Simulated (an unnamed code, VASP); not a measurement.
# Cross-check of TiO2 between VASP and the unnamed code, part 2 of 2

Wanted: the spread between two codes on one cell, functional and k mesh. Of the first pair: The structure shown is the start of the unnamed-code relaxation below; VASP solves that cell, so the two are compared at the walk's first step.

VASP 6.6.1 and the unnamed code.

So far: Set-up; the unnamed code: relaxation, PBE; VASP: single point, PBE, start cell, pair 1.

### 3. VASP: single point, PBE, start cell, pair 1 (continued)

Level of this step: PBE, no spin polarisation; plane waves and PAW (Ti_sv, O) (VASP).

Numbers of over 12 decimals in the logs are rounded to 6 here.

Parts of OUTCAR (step 3):

```text
ion  position               nearest neighbor table
   1  0.333  0.333  0.320-   2 2.27   3 2.27   2 2.27   2 2.27   3 2.27   3 2.27
   2  0.000  0.000  0.282-   1 2.27   1 2.27   1 2.27
   3  0.667  0.667  0.359-   1 2.27   1 2.27   1 2.27

  LATTYP: Found a hexagonal cell.
 ALAT       =     3.4597438315
 C/A-ratio  =     8.1349228067

 Subroutine GETGRP returns: Found 12 space group operations
 (whereof  6 operations were pure point group operations)

The static configuration has the point symmetry C_3v.
 The point group associated with its full space group is D_3d.

 Found     12 irreducible k-points:

   k-points           NKPTS =     12   k-points in BZ     NKDIM =     12   number of bands    NBANDS=     18

   dimension x,y,z NGX =    28 NGY =   28 NGZ =  210
   dimension x,y,z NGXF=    56 NGYF=   56 NGZF=  420

   ENCUT  =  520.0 eV  38.22 Ry    6.18 a.u.   6.43  6.43 52.33*2*pi/ulx,y,z

   NELECT =      24.0000    total number of electrons

 k-points in reciprocal lattice and weights: Automatic mesh
   0.00000000  0.00000000  0.00000000       0.012
   0.11111111 -0.00000000  0.00000000       0.074
   0.22222222  0.00000000  0.00000000       0.074
   0.33333333 -0.00000000  0.00000000       0.074
   0.44444444  0.00000000  0.00000000       0.074
   0.22222222  0.11111111  0.00000000       0.074
   0.33333333  0.11111111  0.00000000       0.148
   0.44444444  0.11111111  0.00000000       0.148
  -0.44444444  0.11111111  0.00000000       0.074
   0.44444444  0.22222222  0.00000000       0.074
  -0.44444444  0.22222222  0.00000000       0.148
  -0.33333333  0.33333333  0.00000000       0.025

 dipolmoment           0.000000      0.000000      0.000004 electrons x Angstroem

 average (electrostatic) potential at core
       1 -88.7043       2 -80.2602       3 -80.2601

 E-fermi :  -5.9220

 k-point     1 :       0.0000    0.0000    0.0000
  band No.  band energies     occupation
    ...
      8      -9.0709      2.00000
      9      -9.0624      2.00000
     10      -6.9759      2.00000
     11      -6.9759      2.00000
     12      -6.8858      2.00000
     13      -5.2074      0.00000
     14      -5.2074      0.00000
     15      -4.3856      0.00000
     16      -2.7816      0.00000
     17      -2.7816      0.00000
    ...

 k-point     2 :       0.1111   -0.0000    0.0000
  band No.  band energies     occupation
    ...
      8      -9.0048      2.00000
      9      -8.9823      2.00000
     10      -7.3334      2.00000
     11      -7.1297      2.00000
     12      -6.7967      2.00000
     13      -5.1124      0.00000
     14      -5.0647      0.00000
     15      -4.3975      0.00000
     16      -2.9918      0.00000
     17      -2.8296      0.00000
    ...

 k-point     3 :       0.2222    0.0000    0.0000
  band No.  band energies     occupation
    ...
      8      -8.8499      2.00000
      9      -8.8356      2.00000
     10      -7.8989      2.00000
     11      -7.4274      2.00000
     12      -6.6917      2.00000
     13      -5.0003      0.00000
     14      -4.8220      0.00000
     15      -4.4843      0.00000
     16      -3.3547      0.00000
     17      -2.9208      0.00000
    ...

  Total      -13.0444559    -13.0444542     -6.5460421     -0.0000000     -0.0000000      0.0000000
  in kB      -71.6342369    -71.6342276    -35.9478947     -0.0000000     -0.0000000      0.0000000
  external PRESSURE =     -59.7387864 kB  Pullay stress =       0.0000000 kB

  energy-cutoff  :      520.00
  volume of cell :      291.75
      direct lattice vectors                 reciprocal lattice vectors
     3.459744000  0.000000000  0.000000000     0.289038727 -0.166876597  0.000000000
     1.729872000  2.996226000  0.000000000     0.000000000  0.333753195  0.000000000
     0.000000000  0.000000000 28.144749000     0.000000000  0.000000000  0.035530606

 POSITION                                       TOTAL-FORCE (eV/Angst)
 -----------------------------------------------------------------------------------
      1.72987      0.99874      9.01537        -0.000000      0.000000     -0.000000
      0.00000      0.00000      7.92919        -0.000000     -0.000000      2.987666
      3.45974      1.99748     10.10156         0.000000     -0.000000     -2.987666
 -----------------------------------------------------------------------------------
    total drift:                               -0.000000     -0.000000      0.000078

  FREE ENERGIE OF THE ION-ELECTRON SYSTEM (eV)
  ---------------------------------------------------
  free  energy   TOTEN  =       -23.8127967741 eV

  energy  without entropy=      -23.8127966034  energy(sigma->0) =      -23.81279669

 vacuum level on the upper side and lower side of the slab         1.465         1.465

 total charge
# of ion       s       p       d       tot
------------------------------------------
    1        2.136   6.095   1.472   9.703
    2        1.574   3.269   0.000   4.843
    3        1.574   3.269   0.000   4.843
--------------------------------------------------
tot          5.284  12.633   1.472  19.390

[... 3 further parts left out ...]
```

This run has no spin polarisation, so a moment on Ti, if there is one, isn't seen. The gap is read on the k-mesh alone, so it is an upper bound where the band edges lie off the mesh.

### 4. Side by side

Known differences besides the potentials themselves: the unnamed code cuts the interaction across the vacuum, VASP repeats the sheet with a dipole correction (LDIPOL); the cutoff is 420 eV in the unnamed code and 520 eV in VASP. Total energies have different zeros and are not compared.

Forces (eV/Å; atoms numbered as in POSCAR):

```
atom       unnamed x, y, z          VASP x, y, z
 Ti1   0.000, 0.000, 0.000   0.000, 0.000, 0.000
  O2   0.000, 0.000, 3.010   0.000, 0.000, 2.988
  O3  0.000, 0.000, -3.010  0.000, 0.000, -2.988
```

The forces differ by 11 meV/Å r.m.s., which is 0.8 % of the r.m.s. force of 1.408 eV/Å (both taken over all components). Where the cell holds vacuum, a pressure given here is an average over it and none of the material.

### 5. The unnamed code: relaxation, PBE

This run makes the geometry at which the two programs are then compared.

The structure compared here is the end of the unnamed-code relaxation.

This is the run of step 2 again, met here at its other cell.

### 6. VASP: single point, PBE, relaxed cell, pair 2

The same cell, functional, mesh and smearing now go to VASP, with its own data sets.

The input, INCAR:

```
SYSTEM = TiO2
PREC = Accurate
ENCUT = 520
EDIFF = 1E-06
NELM = 120
ISMEAR = -1
SIGMA = 0.05
LREAL = .FALSE.
ALGO = Normal
GGA = PE
NBANDS = 18
LASPH = .TRUE.
LORBIT = 11
LWAVE = .FALSE.
LCHARG = .FALSE.
ISIF = 2
LDIPOL = .TRUE.
IDIPOL = 3
DIPOL = 0.5 0.5 0.32
LVHAR = .TRUE.
GGA_COMPAT = .FALSE.
EFERMI = MIDGAP
NELMDL = -8
KPAR = 2
```

The input, POSCAR:

```
TiO2
1.0
    2.9896428467     -0.0000000050      0.0000000000
    1.4948214277      2.5891066510      0.0000000000
    0.0000000000      0.0000000000     28.1447485797
Ti O
1 2
Direct
    0.3333333333      0.3333333333      0.3203216866
    0.0000000000      0.0000000000      0.2860435285
    0.6666666667      0.6666666667      0.3545998448
```

The input, KPOINTS:

```
Automatic mesh
0
Gamma
9 9 1
0 0 0
```

Potentials, in the order of the species: Ti_sv and O (PBE family, release 64).

Started as:

```sh
$ mpirun -np 2 vasp_std
```

The program printed:

```text
[... set-up lines as in an earlier step ...]
 entering main loop
       N       E                     dE             d eps       ncg     rms          rms(c)
DAV:   1     0.220204630198E+03    0.22020E+03   -0.11691E+04   536   0.106E+03
DAV:   2     0.164236966041E+01   -0.21856E+03   -0.21091E+03   582   0.292E+02
DAV:   3    -0.334652044945E+02   -0.35108E+02   -0.34967E+02   678   0.118E+02
DAV:   4    -0.348176837648E+02   -0.13525E+01   -0.13508E+01   586   0.222E+01
[...]
DAV:  25    -0.264972121407E+02   -0.23294E-05   -0.63778E-08   388   0.265E-03    0.440E-04
DAV:  26    -0.264972162310E+02   -0.40903E-05   -0.82507E-08   368   0.225E-03    0.394E-04
DAV:  27    -0.264972168429E+02   -0.61197E-06   -0.73658E-09   346   0.803E-04
   1 F= -.26497217E+02 E0= -.26497217E+02  d E =-.110485E-11
```

Parts of OUTCAR (step 6):

```text
  Total        0.1814859      0.1814859      0.0632658      0.0000000      0.0000000     -0.0000000
  in kB        1.3347099      1.3347099      0.4652785      0.0000000      0.0000000     -0.0000000
  external PRESSURE =       1.0448994 kB  Pullay stress =       0.0000000 kB

 POSITION                                       TOTAL-FORCE (eV/Angst)
 -----------------------------------------------------------------------------------
      1.49482      0.86304      9.01537         0.000000      0.000000      0.000000
      0.00000      0.00000      8.05062         0.000000     -0.000000     -0.059021
      2.98964      1.72607      9.98012        -0.000000     -0.000000      0.059021
 -----------------------------------------------------------------------------------
    total drift:                                0.000000      0.000000      0.000069

  FREE ENERGIE OF THE ION-ELECTRON SYSTEM (eV)
  ---------------------------------------------------
  free  energy   TOTEN  =       -26.4972168429 eV

  energy  without entropy=      -26.4972168429  energy(sigma->0) =      -26.49721684

[... 1 part as in an earlier step ...]

[... 2 further parts left out ...]
[key lines of the parts left out:]
E-fermi :  -5.1891
```

### 7. Comparison

The two programs side by side:

```
              quantity  unnamed  VASP  difference
gap on the k mesh (eV)   2.752  2.726      +0.026
```

Forces (eV/Å; atoms numbered as in POSCAR):

```
atom      unnamed x, y, z          VASP x, y, z
 Ti1  0.000, 0.000, 0.000   0.000, 0.000, 0.000
  O2  0.000, 0.000, 0.000  0.000, 0.000, -0.059
  O3  0.000, 0.000, 0.000   0.000, 0.000, 0.059
```

The forces differ by 28 meV/Å r.m.s., where the r.m.s. force is 0.000 eV/Å in the unnamed code and 0.028 eV/Å in VASP: the atoms lie near their places of rest in the unnamed code, so a percentage would say little (all taken over all components). A gap on the mesh is an upper bound, since the band edges may lie between its points. Where the cell holds vacuum, a pressure given here is an average over it and none of the material.

### 8. Outcome

* r.m.s. force difference (single point, PBE, start cell, pair 1): 0.76 % of the r.m.s. force
* r.m.s. force difference (single point, PBE, relaxed cell, pair 2): 28 meV/Å

What this shows: The r.m.s. force difference is 28 meV/Å (single point, PBE, relaxed cell, pair 2), beyond the 12 meV/Å picked in this series as the mark of a large difference. What causes the difference of the single point, PBE, relaxed cell, pair 2 pair stays open here. 1 further pair of this series is not shown here. How closely two codes agree says nothing of how well the functional describes the real material.

[Lines on the potential files, build, host, timing and source positions are cut from VASP's logs without a mark.]

[Logs are printed without paths, hosts, clocks, repeated set-up lines and the standing remarks that a program may print on its own settings, such as how far it seeks lower states.]

[Hosts, paths, dates, database ids (printed as entryN), source tags and the programs' standing remarks are cut or masked in the printed files.]

[VASP runs that did not converge can be left out without a line of their own.]
